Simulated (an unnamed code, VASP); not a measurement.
# Cross-check of WSe2 between VASP and the unnamed code, part 3 of 3

Wanted: the spread between two codes on one cell, functional and k mesh. The cell is taken from a series of runs on this material, whose earlier steps may have relaxed, scaled, displaced or heated it; both programs get it as it stands.

VASP 6.6.1 and the unnamed code.

So far: The starting structure; VASP: zone-centre phonons, PBEsol with D3(BJ).

### Step 3. The unnamed code: zone-centre phonons, PBEsol with D3(BJ)

Level of this step: the unnamed code beside VASP: Kohn-Sham DFT, plane waves, PBEsol with D3(BJ) (unnamed code).

The unnamed code runs on its PAW soft_1 files.

The same cell, functional and mesh now go to the unnamed code, which takes its cutoff from its data sets.

Input file input.yaml:

```yaml
crystal:
  lattice:
    - [3.2337920188, 0.0, 0.0]
    - [-1.6168960094, 2.8005460389, 0.0]
    - [0.0, 0.0, 56.4000024]
  atoms:
    - { symbol: W, position: [0.3333333333, 0.6666666667, 0.1762330096] }
    - { symbol: Se, position: [0.6666666667, 0.3333333333, 0.1464206567] }
    - { symbol: Se, position: [0.6666666667, 0.3333333333, 0.2060575098] }
    - { symbol: W, position: [0.6666666667, 0.3333333333, 0.2863475055] }
    - { symbol: Se, position: [0.3333333333, 0.6666666667, 0.2565601349] }
    - { symbol: Se, position: [0.3333333333, 0.6666666667, 0.3161348762] }
    - { symbol: W, position: [0.3333333333, 0.6666666667, 0.3964620015] }
    - { symbol: Se, position: [0.6666666667, 0.3333333333, 0.3666375013] }
    - { symbol: Se, position: [0.6666666667, 0.3333333333, 0.4262743543] }
  periodic: [true, true, false]
kpoints:
  mp_grid: { grid: [9, 9, 1] }
hamiltonian:
  xc: pbesol
  dispersion: d3bj
  pseudopotentials: { kind: paw, paw: { folder: soft_1 }, xc_functional: pbe }
scf:
  occupations: { method: fixed }
output:
  eigenvalues: true
phonons:
  method: dfpt
```

The run is started by

```bash
$ dft run input.yaml --threads 8 --pin off --max-ram 20480MiB --backend cpu --events-out ev --progress --plain --runs-dir out
```

Numbers of over 12 decimals in the logs are rounded to 6 here.

What it wrote:

```text
Warning: crystal.symmetry: narrowed to the stabiliser of the run's FFT grids — unitary ops 12 → 6. A phonons.method: dfpt run fills in the rows of the dynamical matrix that it does not solve by its symmetry operations, which is exact only for operations that map its FFT grids onto themselves: filled in by any other, the frequencies could depend on the order in which like atoms are typed, or, by more than the grids' own error, on where the crystal sits among the grids' points. Excluded: 6 operations. The run can therefore solve more perturbations, solve them on more k-points, or both, and cost more. [rest of the remark cut]
Engine: dft, aarch64-unknown-linux-gnu
Pseudopotentials: kind: paw
Pseudopotential: W, paw, valence charge 14, recommended cutoff 420 eV (normal), soft_1/W.paw
Pseudopotential: Se, paw, valence charge 16, recommended cutoff 420 eV (normal), soft_1/Se.paw
Functional definition: PBEsol
  exchange = pbesol_x
  correlation = pbesol_c
Crystal: 9 atoms, lattice volume = 510.780 Å³
Basis set: ecut = 420 eV, 10197 PW (Γ), exchange–correlation on 48×48×768 points (8 copies of the dense FFT grid, shifted against one another)
Bands: 83, of which v1, the nominal top of the filled ones, is band 69 counted from 1 (68 counted from 0)
Symmetry: 12 space group operations
k-points: 25 of 81 (irreducible under 2 space group operations, time reversal used)
Non-local potential: W, projectors of the file, l = 0: 3, l = 1: 2, l = 2: 2, l = 3: 1
Non-local potential: Se, projectors of the file, l = 0: 2, l = 1: 2, l = 2: 3, l = 3: 1
PAW form: soft (Blöchl's): semilocal exchange-correlation on the pseudo side does not see the compensation charge
PAW frozen core: W, regenerated for the run's functional, and the local potential with it (the file was generated under x = pbe(κ = 0.804, μ = 0.219515), c = pbe(β = 0.066725))
PAW frozen core: Se, regenerated for the run's functional, and the local potential with it (the file was generated under x = pbe(κ = 0.804, μ = 0.219515), c = pbe(β = 0.066725))
PAW one-centre angular grid: W, 590 points (default); XC on 64 Gauss nodes
PAW one-centre angular grid: Se, 590 points (default); XC on 64 Gauss nodes
Initial density: superposition of atomic densities (neutral atoms: chi_scale 0, normalization atom)
Initial wavefunctions: pseudopotential atomic-orbital guess
Functional: x = pbesol(κ = 0.804, μ = 0.123457), c = pbesol(β = 0.046)
iter 1 solved again at ethr=2.68e-3 eV; its pass at ethr=3.10e-3 eV (dr2=3.70e0 eV) is discarded
SCF iter   1: F=—  HF=-63328.001506 eV  |F-HF|=—  |Δ(HF+E_count)|=         —  Δρ=2.01e-2  dr2=3.68e0  ethr=2.68e-3  ⟨swp⟩=1.8  Hψ=11597  notcnv=0  defer=258
preconditioner: auto → Resta (q_TF=auto, 2.194 Å⁻¹)  ε∞=2.7  [insulator: Δε(μ)=1.073 eV  Ē_g=9.134 eV  n_scr=38 (ndim 8)  ℏωp=12.1 eV  f_vac=0.657  ε∞_Penn≈2.7  vacuum switching on, ρ_ref=6.1e-3 e/Å³]
SCF iter   2: F=—  HF=-63327.133602 eV  |F-HF|=—  |Δ(HF+E_count)|=   8.68e-1  Δρ=1.14e-2  dr2=6.19e-1  ethr=2.67e-3  ⟨swp⟩=3.2  Hψ=3317  notcnv=0  defer=264
SCF iter   3: F=—  HF=-63327.034020 eV  |F-HF|=—  |Δ(HF+E_count)|=   9.96e-2  Δρ=5.63e-3  dr2=5.70e-1  ethr=4.48e-4  ⟨swp⟩=4.1  Hψ=4095  notcnv=0  defer=292
SCF iter   4: F=—  HF=-63326.950978 eV  |F-HF|=—  |Δ(HF+E_count)|=   8.30e-2  Δρ=1.64e-3  dr2=2.40e-2  ethr=4.13e-4  ⟨swp⟩=2.9  Hψ=2637  notcnv=0  defer=294
SCF iter   5: F=—  HF=-63326.955395 eV  |F-HF|=—  |Δ(HF+E_count)|=   4.42e-3  Δρ=9.58e-4  dr2=5.60e-2  ethr=1.74e-5  ⟨swp⟩=4.5  Hψ=3806  notcnv=0  defer=299
SCF iter   6: F=—  HF=-63326.951149 eV  |F-HF|=—  |Δ(HF+E_count)|=   4.25e-3  Δρ=2.66e-4  dr2=3.79e-4  ethr=1.74e-5  ⟨swp⟩=3.8  Hψ=2787  notcnv=0  defer=300
SCF iter   7: F=—  HF=-63326.951515 eV  |F-HF|=—  |Δ(HF+E_count)|=   3.65e-4  Δρ=1.78e-4  dr2=6.27e-4  ethr=2.74e-7  ⟨swp⟩=3.7  Hψ=4617  notcnv=0  defer=299
SCF iter   8: F=—  HF=-63326.951461 eV  |F-HF|=—  |Δ(HF+E_count)|=   5.34e-5  Δρ=9.53e-5  dr2=1.72e-4  ethr=2.74e-7  ⟨swp⟩=3.0  Hψ=3049  notcnv=0  defer=287
SCF iter   9: F=—  HF=-63326.951433 eV  |F-HF|=—  |Δ(HF+E_count)|=   2.79e-5  Δρ=1.94e-5  dr2=3.38e-6  ethr=1.24e-7  ⟨swp⟩=3.1  Hψ=3075  notcnv=0  defer=287
SCF iter  10: F=—  HF=-63326.951462 eV  |F-HF|=—  |Δ(HF+E_count)|=   2.84e-5  Δρ=8.39e-6  dr2=8.07e-7  ethr=2.45e-9  ⟨swp⟩=3.8  Hψ=4659  notcnv=0  defer=288
SCF iter  11: F=—  HF=-63326.951462 eV  |F-HF|=—  |Δ(HF+E_count)|=   1.99e-7  Δρ=2.25e-6  dr2=4.07e-8  ethr=5.85e-10  ⟨swp⟩=3.2  Hψ=3363  notcnv=0  defer=284
SCF iter  12: F=—  HF=-63326.951462 eV  |F-HF|=—  |Δ(HF+E_count)|=   8.64e-8  Δρ=1.57e-6  dr2=3.79e-8  ethr=2.95e-11  ⟨swp⟩=4.1  Hψ=4151  notcnv=0  defer=284
SCF iter  13: F=—  HF=-63326.951462 eV  |F-HF|=—  |Δ(HF+E_count)|=   2.20e-9  Δρ=3.79e-7  dr2=2.21e-9  ethr=2.74e-11  ⟨swp⟩=2.9  Hψ=2718  notcnv=0  defer=282
SCF iter  14: F=—  HF=-63326.951462 eV  |F-HF|=—  |Δ(HF+E_count)|=   4.61e-9  Δρ=1.16e-7  dr2=2.94e-10  ethr=1.60e-12  ⟨swp⟩=3.9  Hψ=3563  notcnv=0  defer=282
SCF iter  15: F=—  HF=-63326.951462 eV  |F-HF|=—  |Δ(HF+E_count)|=  2.47e-10  Δρ=1.10e-7  dr2=6.60e-10  ethr=1.00e-12  ⟨swp⟩=28.4  Hψ=20541  notcnv=0
SCF iter  16: F=—  HF=-63326.951462 eV  |F-HF|=—  |Δ(HF+E_count)|=  6.98e-10  Δρ=5.25e-8  dr2=1.21e-10  ethr=1.00e-12  ⟨swp⟩=1.2  Hψ=1943  notcnv=0
SCF iter  17: F=-63326.951462 eV  HF=-63326.951462 eV  |F-HF|=5.75e-10  |Δ(HF+E_count)|=  1.67e-10  Δρ=1.31e-8  dr2=2.97e-12  ethr=1.00e-12  ⟨swp⟩=8.3  Hψ=10104  notcnv=0
SCF 1 converged in 17 iterations: F = -63326.951462 eV  dr2 = 2.97e-12
  greatest PAW one-centre occupation: 1.000 electrons in one spin orbital (limit 2), on the Se atom at site 4 (counted from 0), in its partial waves of l = 2
DFPT response loops at Γ: preconditioner auto → none (the input reference at scf.mixing.eps_inf says where Resta's filter doesn't serve); β = 0.50; Broyden in place of MSR1
SCF converged after 17 iterations
Free energy (F): -63326.951462 eV
Harris-Foulkes:  -63326.951462 eV  (|F-HF|=5.75e-10)
Internal energy: -63326.951462 eV  (E = F + TS)
E sigma→0 (E₀):  -63326.951462 eV
Fermi energy:    -4.764406 eV
--- Per-component energies (eV) ---
  E_band       = -4979.758962
  E_kinetic    = 1942.076811
  E_local      = -1540924.900946  (includes V_loc(G=0)·N_el)
  E_nonlocal   = -2183.803750
  E_hartree    = 769528.386184
  E_xc         = -1310.787990
  E_vxc        = -1242.913615  (∫ρ·V_xc dr)
  E_paw        = -37870.918236  (= ΣΔE_a)
  E_vpaw       = -1626.987668  (= ΣTr[D̂ρ^β])
  E_aug_tail   = -0.001746  (compensation charges beyond the density's cutoff)
  E_ewald      = 747489.987394
  E_disp       = -3.705468  (pairwise vdW)
  E_core_change = 6.716284  (= ΣΔE_core)
  E_smearing   = -0.000000  (= −TS)
  E_closure    = -0.000000  (closes the sum)
  Σ components = -63326.951462   (vs F -63326.951462, Δ=0.00e0)
--- Band table (eV; the first three rows and the last of 25) ---
  k-point 0: bands = [... 65 lower, -6.1824, -5.9144, -5.0315, -4.7644, -2.0438, -2.0438, -2.0353, -2.0353, ... 10 higher]
  k-point 1: bands = [... 65 lower, -6.0550, -5.8734, -5.2267, -5.1099, -2.5311, -2.4611, -2.3599, -2.3324, ... 10 higher]
  k-point 2: bands = [... 65 lower, -6.3619, -6.0827, -5.9582, -5.9459, -3.3583, -3.0788, -2.7164, -2.6773, ... 10 higher]
  k-point 24: bands = [... 65 lower, -6.7192, -5.8440, -5.7605, -5.7055, -3.6559, -3.2814, -2.7689, -2.5283, ... 10 higher]
  ° read free of the cell's end (the report's vacuum.weakly_bound_levels)
--- Phonons (Γ-DFPT): 18 representative perturbations + reference, on 25 of 81 k-points (Σ response iterations 82) ---
  ASR residual: 1.650e-4 → 0.000e0 eV/Å²; symmetrization residual: 6.732e-5 eV/Å²
  The last average, over the group as it would stand without the narrowing to the FFT grids, took up to 8.669e-5 eV/Å² of the zone centre's force constants
  pairwise dispersion correction: d3bj (s6 = 1.0, s8 = 2.9491, a1 = 0.4466, a2_bohr = 6.1742), with the weights of each atom's references fixed at the reference crystal's, and the forces and stress that the weights' published response gives there kept as a pressure on the atom's counted neighbours (hamiltonian.dispersion)
  ASR residual per site (eV/Å²): 8.33e-5 1.12e-5 6.98e-5 1.65e-4 6.37e-5 7.92e-5 7.06e-5 4.71e-5 5.18e-5
  Γ frequencies (cm⁻¹): 0.00 0.00 0.00 16.60 16.60 27.45 29.14 29.14 48.01 175.21 175.21 176.13 176.13 177.88 177.88 249.12 249.12 249.48 249.48 249.53 249.53 250.15 252.15 256.13 311.44 312.34 313.04
  non-analytic LO–TO correction: not included (Born effective charges unavailable; polar crystals: no LO–TO splitting at Γ)
```

The job ended after 8.6 min (8 threads of Arm Neoverse V1, shared host; peak memory 4.4 GiB).

### Step 4. Differences

Known differences besides the potentials themselves: fixed occupations in the unnamed code, narrow Gaussian smearing in VASP; the unnamed code cuts the interaction across the vacuum, VASP repeats the sheet with a dipole correction (LDIPOL); the data sets hold 138 valence electrons in the unnamed code (on its PAW soft_1 files) and 54 in VASP; the cutoff is 420 eV in the unnamed code and 600 eV in VASP; the unnamed code makes its cores anew for this functional, VASP keeps those of its PBE data sets; the unnamed code takes the dispersion share of the force constants at frozen C6 weights, VASP differentiates the full forces; VASP uses finite displacements, the unnamed code perturbation theory. Total energies have different zeros and are not compared.

The two programs side by side:

| quantity | unnamed code | VASP | difference |
| --- | --- | --- | --- |
| optical mode 1 to 2 (cm⁻¹) | 16.6 | 16.5 | +0.1 |
| optical mode 3 (cm⁻¹) | 27.4 | 27.5 | 0.0 |
| optical mode 4 to 5 (cm⁻¹) | 29.1 | 29.2 | -0.1 |
| optical mode 6 (cm⁻¹) | 48.0 | 48.0 | 0.0 |
| optical mode 7 to 8 (cm⁻¹) | 175.2 | 175.9 | -0.38 % |
| optical mode 9 to 10 (cm⁻¹) | 176.1 | 176.8 | -0.37 % |
| optical mode 11 to 12 (cm⁻¹) | 177.9 | 178.5 | -0.37 % |
| optical mode 13 to 14 (cm⁻¹) | 249.1 | 249.9 | -0.30 % |
| optical mode 15 to 18 (cm⁻¹) | 249.5 | 250.2 | -0.29 % |
| optical mode 19 (cm⁻¹) | 250.2 | 252.8 | -1.04 % |
| optical mode 20 (cm⁻¹) | 252.2 | 254.7 | -1.01 % |
| optical mode 21 (cm⁻¹) | 256.1 | 258.6 | -0.97 % |
| optical mode 22 (cm⁻¹) | 311.4 | 312.3 | -0.28 % |
| optical mode 23 (cm⁻¹) | 312.3 | 313.2 | -0.27 % |
| optical mode 24 (cm⁻¹) | 313.0 | 313.9 | -0.27 % |

Modes are paired by rising frequency, not by their patterns, so a pair may set unlike modes beside each other; they are those without the splitting of longitudinal modes. Where the cell holds vacuum, a pressure given here is an average over it and none of the material.

### Step 5. Outcome

| Item | Value |
| --- | --- |
| r.m.s. difference of the optical zone-centre modes, each program's sorted by frequency (zone-centre phonons, PBEsol with D3(BJ)) | 1.1 cm⁻¹ |
| difference in optical mode 19 (zone-centre phonons, PBEsol with D3(BJ)) | -1.0 % |

In words: The r.m.s. difference of the optical zone-centre modes, each program's sorted by frequency is 1.1 cm⁻¹ (zone-centre phonons, PBEsol with D3(BJ)). The data sets hold unlike numbers of valence electrons (138 in the unnamed code and 54 in VASP), so part of the differences may come from the potentials. Among the rows given in per cent, the largest difference of the zone-centre phonons, PBEsol with D3(BJ) pair is in optical mode 19, -1.0 %. Such differences can come from data sets, numerical settings and the points named under the comparisons, not from the functional's error against experiment.

[Lines on the potential files, build, host, timing and source positions are cut from VASP's logs without a mark.]

[Logs are printed without paths, hosts, clocks, repeated set-up lines and the standing remarks that a program may print on its own settings, such as how far it seeks lower states.]

[Hosts, paths, dates, database ids (printed as entryN), source tags and the programs' standing remarks are cut or masked in the printed files.]

[VASP runs that did not converge can be left out without a line of their own.]
